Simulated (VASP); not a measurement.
Write the native input for VASP 6.6.1 that does the following.

```yaml
Task: dielectric tensor
Functional: r2SCAN
Potentials_or_basis: VASP PAW PBE potentials, release 64 (In_d, P)
Cutoff: 520 eV
k_mesh: 6 × 6 × 6
Occupations: gaussian, width 0.01 eV
Spin: no spin polarisation
Dipole_correction: no
Further_INCAR_settings: ALGO = Normal; EDIFF = 1e-08
```

The structure of InP lies in POSCAR:

```
InP
1.0
   -0.0306926876      2.9526328236      2.9526328236
    2.9526328236     -0.0306926876      2.9526328236
    2.9526328236      2.9526328236     -0.0306926876
In P
1 1
Direct
   -0.0008353263     -0.0008353263     -0.0008353263
    0.2508353263      0.2508353263      0.2508353263
```

This cell differs from its parent crystal: epitaxial 111 strain +1.0%.

These files were run (other wordings do the same):

INCAR

```
PREC = Accurate
ENCUT = 520
EDIFF = 1E-8
ISMEAR = 0
SIGMA = 0.01
LREAL = False
LASPH = True
NELM = 80
ALGO = Normal
ISIF = 2
LWAVE = False
LCHARG = False
METAGGA = R2SCAN
LMIXTAU = True
LCALCEPS = True
```

KPOINTS

```
regular mesh
0
Gamma
  6 6 6
```

Potentials or basis: VASP PAW PBE potentials, release 64 (In_d, P).

Run with:

```console
$ cat potpaw_PBE.64/In_d/POTCAR potpaw_PBE.64/P/POTCAR > POTCAR
$ mpirun -np 1 vasp_std > vasp.out
```

Results of the run:

| Quantity | Value |
| --- | --- |
| Band gap on the k mesh | 0.88 eV |
| Electronic dielectric tensor (diagonal) | 9.41 |
| Born charges (mean of the diagonal) | In +2.59; P -2.59 e |

Caveat: the cell differs from its parent crystal (epitaxial 111 strain +1.0%); spin-orbit coupling is left out, which moves the levels of the heavy elements.

Run time: 28 min on 1 thread of Intel(R) Xeon(R) 6975P-C (Granite Rapids), with other jobs on the host, peak memory 0.32 GiB.

A closer look at the VASP input:

The output of the VASP run above holds a warning:

```
One or more components of EFIELD_PEAD are too large for comfort. In
all probability, you are too near to the onset of Zener tunneling.
Possible SOLUTIONS:
) Choose a smaller electric field.
) Use a less dense grid of k-points.
```

The finite field is too strong for this gap and k mesh. Near the onset of Zener tunnelling the polarised state is no longer stable, and the response needn't be linear. A weaker field also needs a tight EDIFF, as the signal shrinks with it.

So the calculation was run again with this line in the INCAR, and nothing else changed:

```
EFIELD_PEAD = 0.002 0.002 0.002
```

The warning no longer appears.

|  | first run | second run |
| --- | --- | --- |
| electronic dielectric constant, mean of the diagonal | 9.41 | 9.26 |
| largest Born charge in size, mean of the diagonal (e) | 2.59 | 2.58 |

With the change the dielectric constant falls by 0.15 (1.6 %). The weaker field's signal is nearer the noise of the electronic convergence, so the difference is a guide to the uncertainty rather than a correction.

Both runs used VASP 6.6.1, the later one in a build with local bug fixes that don't change this comparison. The second took 23 min on one core of an Intel Xeon Platinum 8259CL, on a shared host.
